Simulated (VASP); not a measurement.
Set up this calculation in VASP 6.6.1, as the native input.

```yaml
Task: relaxation of cell and atoms
Functional: PBEsol
Potentials_or_basis: VASP PAW PBE potentials, release 64 (Mn_pv, Pt, S)
Cutoff: 600 eV
k_mesh: 6 × 6 × 6
Occupations: gaussian, width 0.05 eV
Spin: collinear spin, ferromagnetic start
Starting_moments: "[4.0, 0.0, 0.0, 0.0, 0.0] μB"
Further_INCAR_settings: ALGO = Normal; EDIFF = 1e-07; IBRION = 2; EDIFFG = -0.01; NSW = 40; ISIF = 3
```

The structure of MnPtS3 lies in POSCAR:

```
MnPtS3
1.0
    4.5906928300      0.0000000000      0.0000000000
    0.0000000000      4.5906928300      0.0000000000
    0.0000000000      0.0000000000      4.5906928300
Mn Pt S
1 1 3
Direct
    0.0000000000      0.0000000000      0.0000000000
    0.5000000000      0.5000000000      0.5000000000
    0.0000000000      0.5000000000      0.5000000000
    0.5000000000      0.0000000000      0.5000000000
    0.5000000000      0.5000000000      0.0000000000
```

The cell was built by a generator and needn't be a form met in nature.

The input as run:

INCAR

```
PREC = Accurate ; ENCUT = 600
EDIFF = 1E-7 ; ISMEAR = 0
SIGMA = 0.05 ; LREAL = False
LASPH = True ; NELM = 100
ALGO = Normal ; ISIF = 3
LWAVE = False ; LCHARG = False
ISPIN = 2 ; MAGMOM = 4 0 0 0 0
LORBIT = 11 ; LMAXMIX = 4
GGA = PS ; IBRION = 2
NSW = 40 ; EDIFFG = -0.01
```

KPOINTS

```
regular mesh
0
Gamma
  6 6 6
```

Potentials or basis: VASP PAW PBE potentials, release 64 (Mn_pv, Pt, S).

Run with:

```console
$ cat potpaw_PBE.64/Mn_pv/POTCAR potpaw_PBE.64/Pt/POTCAR potpaw_PBE.64/S/POTCAR > POTCAR
$ mpirun -np 1 vasp_std > vasp.out
```

It gave:

* Relaxed volume: 20.10 Å³/atom
* Relaxed cell: a = 4.649 Å, b = 4.649 Å, c = 4.649 Å, α = 90.00°, β = 90.00°, γ = 90.00°
* Space group after relaxing (to 0.05 Å): Pm-3m (No. 221)
* Energy gained by relaxing: 9.0 meV/atom
* Ionic steps: 3
* Pressure after relaxing: 0.0 GPa
* Net moment: 4.34 μB per cell
* Site moments: Mn +4.46; Pt -0.09; S -0.08 μB
* Valence electrons inside the program's atomic spheres: Mn 11.08; Pt 9.59; S 3.62

Caveat: the PAW data sets were made with another functional, which shifts forces and pressure a little; a cell with one magnetic atom can't hold antiferromagnetic order, which such compounds often take.

It took 3.3 min on 1 thread of Intel(R) Xeon(R) 6975P-C (Granite Rapids), with other jobs on the host, peak memory 0.36 GiB.

Checking the settings:

There is a warning in the output of the VASP run above:

```
Your highest band is occupied at some k-points! Unless you are
performing a calculation for an insulator or semiconductor, without
unoccupied bands, you have included TOO FEW BANDS!! Please increase
the parameter NBANDS in file INCAR to ensure that the highest band
is unoccupied at all k-points. It is always recommended to include
a few unoccupied bands to accelerate the convergence of
molecular-dynamics runs (even for insulators or semiconductors),
since the presence of unoccupied bands improves wavefunction
prediction and helps to suppress 'band-crossings'.
```

With 26 bands the highest one wasn't always empty. A run without an empty band can't tell whether further states should be occupied, and if they should, its results are off.

So the calculation was run again with this line in the INCAR, and nothing else changed:

```
NBANDS = 37
```

The warning no longer appears.

|  | first run | second run |
| --- | --- | --- |
| relaxed volume per atom (Å³) | 20.10 | 20.10 |
| relaxed length of the first cell vector (Å) | 4.649 | 4.650 |
| size of the cell's net moment (μB) | 4.34 | 4.34 |

Here the values hardly move, which could only be known by checking.

Both runs used VASP 6.6.1, the later one in a build with local bug fixes. The second took 8.3 min on one core of an Intel Xeon Platinum 8375C, on a shared host.
